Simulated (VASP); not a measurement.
# PbO (P6_3mc) in VASP: G0W0 quasiparticle levels with LDA

Aim: the G0W0 quasiparticle levels of PbO with LDA.

Everything below comes from runs of VASP 6.6.1. Logs are shortened: lines on timing, memory, paths and dates and some standing lists are left out, and cuts for length are marked.

## Step 1: The cell of the first run

Symmetry: P6_3mc, No. 186, hexagonal system. The conventional cell has a = 4.197 Å, b = 4.197 Å, c = 5.622 Å, α = 90.00°, β = 90.00°, γ = 120.00°. Pb (site symmetry 3m) has 4 O at 2.33 to 2.47 Å within 3.1 Å. Within 3.1 Å of O (site symmetry 3m) lie 4 Pb at 2.33 to 2.47 Å.

## Step 2: G0W0 quasiparticle levels, LDA

POSCAR reads:

```
PbO
1.0
    4.1968627369      0.0000000000      0.0000000000
   -2.0984313684      3.6345897463      0.0000000000
    0.0000000000      0.0000000000      5.6222893323
Pb O
2 2
Direct
    0.3333333333      0.6666666667     -0.0195315470
    0.6666666667      0.3333333333      0.4804684530
    0.3333333333      0.6666666667      0.3945315470
    0.6666666667      0.3333333333      0.8945315470
```

INCAR.step1 reads:

```
PREC = Accurate
ENCUT = 500
EDIFF = 1E-8
ISMEAR = 0
SIGMA = 0.01
LREAL = False
LASPH = True
NELM = 80
ALGO = Normal
LWAVE = True
LCHARG = False
GGA = CA
```

INCAR.step2 reads:

```
PREC = Accurate
ENCUT = 500
EDIFF = 1E-8
ISMEAR = 0
SIGMA = 0.01
LREAL = False
LASPH = True
NELM = 1
ALGO = Exact
LWAVE = True
LCHARG = False
GGA = CA
NBANDS = 71
LOPTICS = True
ISTART = 1
```

INCAR.step3 reads:

```
PREC = Accurate
ENCUT = 500
EDIFF = 1E-8
ISMEAR = 0
SIGMA = 0.01
LREAL = False
LASPH = True
ALGO = EVGW0
LWAVE = False
LCHARG = False
GGA = CA
NELMGW = 1
NBANDS = 71
ENCUTGW = 60
NOMEGA = 48
PRECFOCK = Fast
ISTART = 1
NBANDSGW = 30
```

KPOINTS reads:

```
regular mesh
0
Gamma
  3 3 2
```

Potentials or basis: VASP PAW LDA potentials, release 64 (Pb_d_GW, O_GW).

On the command line:

```console
$ cat potpaw_LDA.64/Pb_d_GW/POTCAR potpaw_LDA.64/O_GW/POTCAR > POTCAR
$ cp INCAR.step1 INCAR
$ mpirun -np 1 vasp_std > vasp.out
$ cp INCAR.step2 INCAR
$ mpirun -np 1 vasp_std > vasp.out
$ cp INCAR.step3 INCAR
$ mpirun -np 1 vasp_std > vasp.out
```

OUTCAR:

```text
PREC = Accurate
   ENCUT = 500
   EDIFF = 1E-8
   ISMEAR = 0
   LREAL = False
   LASPH = True
   GGA = CA
   NELMGW = 1
   ENCUTGW = 60
   PRECFOCK = Fast
   ISTART = 1

 ion  position               nearest neighbor table
   1  0.333  0.667  0.980-   3 2.33   4 2.47   4 2.47   4 2.47
   2  0.667  0.333  0.480-   4 2.33   3 2.47   3 2.47   3 2.47
   3  0.333  0.667  0.395-   1 2.33   2 2.47   2 2.47   2 2.47
   4  0.667  0.333  0.895-   2 2.33   1 2.47   1 2.47   1 2.47

  LATTYP: Found a hexagonal cell.
 ALAT       =     4.1968627369
 C/A-ratio  =     1.3396409854

  Lattice vectors:

 A1 = (   4.1968627369,   0.0000000000,   0.0000000000)
 A2 = (  -2.0984313684,   3.6345897463,   0.0000000000)
 A3 = (   0.0000000000,   0.0000000000,   5.6222893323)

Analysis of symmetry for initial positions (statically):
=====================================================================
 Subroutine PRICEL returns:
 Original cell was already a primitive cell.

 Routine SETGRP: Setting up the symmetry group for a
 hexagonal supercell.

 Subroutine GETGRP returns: Found 12 space group operations
 (whereof  6 operations were pure point group operations)
 out of a pool of 24 trial point group operations.

The static configuration has the point symmetry C_3v.
 The point group associated with its full space group is C_6v.

Analysis of symmetry for dynamics (positions and initial velocities):
=====================================================================
 Subroutine PRICEL returns:
 Original cell was already a primitive cell.

 Routine SETGRP: Setting up the symmetry group for a
 hexagonal supercell.

 Subroutine GETGRP returns: Found 12 space group operations
 (whereof  6 operations were pure point group operations)
 out of a pool of 24 trial point group operations.

The dynamic configuration has the point symmetry C_3v.
 The point group associated with its full space group is C_6v.

 Subroutine INISYM returns: Found 12 space group operations
 (whereof  6 operations are pure point group operations),
 and found     1 'primitive' translations

----------------------------------------------------------------------------------------

                                     Primitive cell

  volume of cell :      85.7617

  direct lattice vectors                    reciprocal lattice vectors
     4.196862737  0.000000000  0.000000000     0.238273220  0.137567108  0.000000000
    -2.098431368  3.634589746  0.000000000     0.000000000  0.275134216  0.000000000
     0.000000000  0.000000000  5.622289332     0.000000000  0.000000000  0.177863490

  length of vectors
     4.196862737  4.196862737  5.622289332     0.275134216  0.275134216  0.177863490

  position of ions in fractional coordinates (direct lattice)
     0.333333333  0.666666667  0.980468453
     0.666666667  0.333333333  0.480468453
     0.333333333  0.666666667  0.394531547
     0.666666667  0.333333333  0.894531547

  ion indices of the primitive-cell ions
   primitive index   ion index
                 1           1
                 2           2
                 3           3
                 4           4

----------------------------------------------------------------------------------------

 KPOINTS: regular mesh

Automatic generation of k-mesh.
 Grid dimensions read from file:
 generate k-points for:    3    3    2

 Generating k-lattice:

  Cartesian coordinates                     Fractional coordinates (reciprocal lattice)
     0.079424407  0.045855703  0.000000000     0.333333333  0.000000000  0.000000000
     0.000000000  0.091711405  0.000000000     0.000000000  0.333333333  0.000000000
     0.000000000  0.000000000  0.088931745     0.000000000  0.000000000  0.500000000

  Length of vectors
     0.091711405  0.091711405  0.088931745

  Shift w.r.t. Gamma in fractional coordinates (k-lattice)
     0.000000000  0.000000000  0.000000000

 Subroutine IBZKPT returns following result:
 ===========================================

 Found      6 irreducible k-points:

 Following reciprocal coordinates:
            Coordinates               Weight
  0.000000  0.000000  0.000000      1.000000
  0.333333  0.000000  0.000000      6.000000
  0.333333  0.333333  0.000000      2.000000
  0.000000  0.000000  0.500000      1.000000
  0.333333  0.000000  0.500000      6.000000
  0.333333  0.333333  0.500000      2.000000
   k-points           NKPTS =      6   k-points in BZ     NKDIM =     18   number of bands    NBANDS=     71
   number of dos      NEDOS =    301   number of ions     NIONS =      4
   total plane-waves  NPLWV =  43008
   dimension x,y,z NGX =    32 NGY =   32 NGZ =   42
   dimension x,y,z NGXF=    64 NGYF=   64 NGZF=   84
   ions per type =               2   2
   NGX,Y,Z   is equivalent  to a cutoff of  12.68, 12.68, 12.42 a.u.
   NGXF,Y,Z  is equivalent  to a cutoff of  25.35, 25.35, 24.84 a.u.
 SYSTEM =  unknown system
   PREC   = accura    normal or accurate (medium, high low for compatibility)
   ISTART =      1    job   : 0-new  1-cont  2-samecut
   ICHARG =      0    charge: 1-file 2-atom 10-const
   ISPIN  =      1    spin polarized calculation?
   LNONCOLLINEAR =      F non collinear calculations
   LSORBIT =      F    spin-orbit coupling
   LASPH  =      T    aspherical Exc in radial PAW
   ENCUT  =  500.0 eV  36.75 Ry    6.06 a.u.   7.65  7.65 10.25*2*pi/ulx,y,z
   NELM   =     60;   NELMIN=  2; NELMDL=  0     # of ELM steps
   EDIFF  = 0.1E-07   stopping-criterion for ELM
   LREAL  =      F    real-space projection
   EDIFFG = 0.1E-06   stopping-criterion for IOM
   NSW    =      0    number of steps for IOM
   IBRION =     -1    ionic relax: 0-MD 1-quasi-New 2-CG
   NFREE  =      0    steps in history (QN), initial steepest desc. (CG)
   ISIF   =      0    stress and relaxation
   ISYM   =      3    0-nonsym 1-usesym 2-fastsym
   POTIM  = 0.5000    time-step for ionic-motion
   TEBEG  =    0.0;   TEEND  =   0.0 temperature during run
   PSTRESS=    0.0 pullay stress
   NELECT =      44.0000    total number of electrons
   NUPDOWN=      -1.0000    fix difference up-down
   EMIN   =  10.00;   EMAX   =-10.00  energy-range for DOS
   EFERMI =   0.00;   METHOD = LEGACY
   ISMEAR =     0;   SIGMA  =   0.01  broadening in eV -4-tet -1-fermi 0-gaus
   EFERMI_NEDOS =   21; number of points for ismear=-14 and -15
   IALGO  =     38    algorithm
   IMIX   =      4    mixing-type and parameters
     AMIX     =   0.40;   BMIX     =  1.00
     AMIX_MAG =   1.60;   BMIX_MAG =  1.00
  volume/ion in A,a.u.               =      21.44       144.69
  Fermi-wavevector in a.u.,A,eV,Ry     =   1.310573  2.476624 23.369394  1.717602
  Thomas-Fermi vector in A             =   2.441094
   LORBIT       =      0    0 simple, 1 ext, 2 COOP (PROOUT), +10 PAW based schemes
   GGA     = CA    functional components
   LHFCALC =     T    Hartree Fock is set to
   PRECFOCK=fast      Normal, Fast or Accurate (Low or Medium for compatibility)
   ENCUT4O =  -1.0   cutoff for four orbital integrals eV
   NKREDX  =     1    reduce k-point grid by
   NKREDY  =     1    reduce k-point grid by
   NKREDZ  =     1    reduce k-point grid by
   AEXX    =    1.0000 exact exchange contribution
   HFSCREEN=    0.0000 screening length (either q_TF or 0.3 A-1)
   HFSCREENC=   0.0000 screening length for correlation (either q_TF or 0.3 A-1)
   ENCUTFOCK=  -1.0 apply spherical cutoff to Coloumb kernel
   IVDW    =     0    specifies the selected vdW correction
   LEPSILON=     F    determine dielectric tensor
   LRPA    =     F    only Hartree local field effects (RPA)
   LRPAFORCE           =     F    calculate RPA forces
   ENCUTGW             =  60.0    cutoff for response function in eV
   ENCUTGWSOFT         =  48.0    soft cutoff for Coulomb kernel in GW response function in eV
   ENCUTLF             =  -1.0    cutoff for local field effects
   NELMGW              =     1    number of iterations in solving QP/BSE equation
   NELMHF              =     1    number of iterations in the inner HF iteration
   NKREDLFX            =     1    NKREDLFY  =   1   NKREDLFZ  =   1
 non-spin polarized calculation
 Gauss-broadening in eV      SIGMA  =   0.01
  energy-cutoff  :      500.00
  volume of cell :       85.76
 maximum number of plane-waves:      2211
 NGX is ok and might be reduce to    30
  NGX = 18; NGY = 18; NGZ = 24
   NGX = 15   NGY = 15   NGZ = 21
 maximum number of plane-waves:        97
 NGX is ok and might be reduce to    10

 QP shifts <psi_nk| G(iteration)W_0 |psi_nk>: iteration 1
 for sc-GW calculations column KS-energies equals QP-energies in previous step
 and V_xc(KS)=  KS-energies - (<T + V_ion + V_H > + <T+V_H+V_ion>^1  + <V_x>^1)

 k-point   1 :       0.0000    0.0000    0.0000
  band No.  KS-energies  QP-energies   sigma(KS)   V_xc(KS)     V^pw_x(r,r')   Z            occupation Imag(sigma)

      1    -136.1723    -165.3157     -30.1048       6.2314     -36.1296       0.8021       2.0000       1.1076
      2    -136.1723    -165.3157     -30.1048       6.2314     -36.1296       0.8021       2.0000       1.1076
      3     -15.7093     -20.3092     -21.4020     -15.5019     -28.5104       0.7796       2.0000       2.2236
      4     -15.4742     -18.1155     -21.3538     -17.9147     -29.3284       0.7680       2.0000       2.6789
      5     -14.1905     -22.9921     -20.5878      -9.8919     -25.2442       0.8229       2.0000       1.0764
      6     -14.1905     -22.9921     -20.5878      -9.8919     -25.2442       0.8229       2.0000       1.0764
[... 22 lines left out ...]
     29       9.5584      11.1065      -9.5068     -11.2983      -6.2918       0.8641       0.0000      -0.8733
     30      11.9016      13.0145      -6.5270      -7.7994      -2.9027       0.8746       0.0000      -0.9021

 k-point   2 :       0.3333    0.0000    0.0000
  band No.  KS-energies  QP-energies   sigma(KS)   V_xc(KS)     V^pw_x(r,r')   Z            occupation Imag(sigma)

      1    -136.1721    -165.2836     -30.1048       6.2327     -36.1295       0.8011       2.0000       1.1076
      2    -136.1721    -165.2836     -30.1048       6.2327     -36.1295       0.8011       2.0000       1.1076
      3     -15.6712     -20.2749     -21.4353     -15.5238     -28.5382       0.7788       2.0000       2.2163
      4     -15.5451     -19.2984     -21.4160     -16.5614     -28.8829       0.7731       2.0000       2.4068
      5     -14.2051     -22.9951     -20.5470      -9.8589     -25.1789       0.8224       2.0000       1.0534
      6     -14.1698     -22.9697     -20.5507      -9.8436     -25.1659       0.8219       2.0000       1.0378
[... 22 lines left out ...]
     29      10.5552      11.8139      -7.2931      -8.7426      -3.7969       0.8684       0.0000      -0.8796
     30      11.8891      12.9447      -7.0187      -8.2364      -3.3631       0.8669       0.0000      -0.8875

 k-point   3 :       0.3333    0.3333    0.0000
  band No.  KS-energies  QP-energies   sigma(KS)   V_xc(KS)     V^pw_x(r,r')   Z            occupation Imag(sigma)
[... 97 lines left out ...]
     29      11.1566      12.4168      -7.5865      -9.0406      -4.0364       0.8667       0.0000      -0.9076
     30      11.1566      12.4168      -7.5865      -9.0406      -4.0364       0.8667       0.0000      -0.9076

 k-point   6 :       0.3333    0.3333    0.5000
  band No.  KS-energies  QP-energies   sigma(KS)   V_xc(KS)     V^pw_x(r,r')   Z            occupation Imag(sigma)

      1    -136.1720    -165.2708     -30.1048       6.2332     -36.1295       0.8008       2.0000       1.1076
      2    -136.1720    -165.2708     -30.1048       6.2332     -36.1295       0.8008       2.0000       1.1076
      3     -15.5423     -19.8632     -21.5394     -15.9657     -28.7689       0.7752       2.0000       2.2641
      4     -15.5423     -19.8632     -21.5394     -15.9657     -28.7689       0.7752       2.0000       2.2641
      5     -14.1641     -22.9681     -20.6003      -9.8959     -25.2488       0.8225       2.0000       1.0708
      6     -14.1641     -22.9681     -20.6003      -9.8959     -25.2488       0.8225       2.0000       1.0708
[... 22 lines left out ...]
     29      12.0042      13.2594      -6.8795      -8.3211      -3.3267       0.8707       0.0000      -0.8909
     30      12.0042      13.2594      -6.8795      -8.3211      -3.3267       0.8707       0.0000      -0.8909
```

Wall time 7.7 min (1 thread of Intel Xeon 8259CL, shared host); peak memory 0.93 GiB.

What came out:

```yaml
Quasiparticle_gap: 3.14 eV
Least_direct_quasiparticle_gap: 3.19 eV
Band_gap_of_the_starting_levels_on_the_mesh: 1.96 eV
Least_direct_gap_of_the_starting_levels_on_the_mesh: 2.00 eV
```

Caveat: the k points lie up to 0.58 Å⁻¹ apart; screening cutoff and mesh are small and nothing is extrapolated, so the quasiparticle values aren't converged; spin-orbit coupling is left out, which moves the levels of the heavy elements.

A second look at the settings:

There is a warning in the output of the VASP run above:

```
Automatic setting of frequency mesh for GW failed. Frequency mesh
properly not suitable for determining QP energies. Consider
increasing number of kpoints.
```

The frequency grid, with NOMEGA = 48 and OMEGAMAX left to VASP, is too coarse for a Kohn–Sham gap of 1.96 eV. The warning speaks of k-points, but it appears when OMEGAMAX/NOMEGA is more than about half the Kohn–Sham gap, and a denser frequency grid ends it on the same k mesh.

The run was repeated with these lines in the INCAR, all else as before:

```
NOMEGA = 96
OMEGAMAX = 30
```

The warning no longer appears. A third run, with NOMEGA = 192, tests whether that is enough.

|  | first run | second run | third run |
| --- | --- | --- | --- |
| quasiparticle gap (eV) | 3.14 | 2.32 | 2.30 |
| least direct quasiparticle gap (eV) | 3.19 | 2.34 | 2.32 |

The coarse grid made the gap 0.82 eV wider than the second run's. Refining further moves it by only 0.02 eV, so about 2.30 eV is the value to keep from these settings. The k mesh, the bands and the response cutoff are unchanged, so this says nothing about their convergence.

All runs used VASP 6.6.1, the later ones in a build with local bug fixes that don't change this comparison. The second took 175 s on one core of an Intel Xeon 6975P-C, on a shared host.
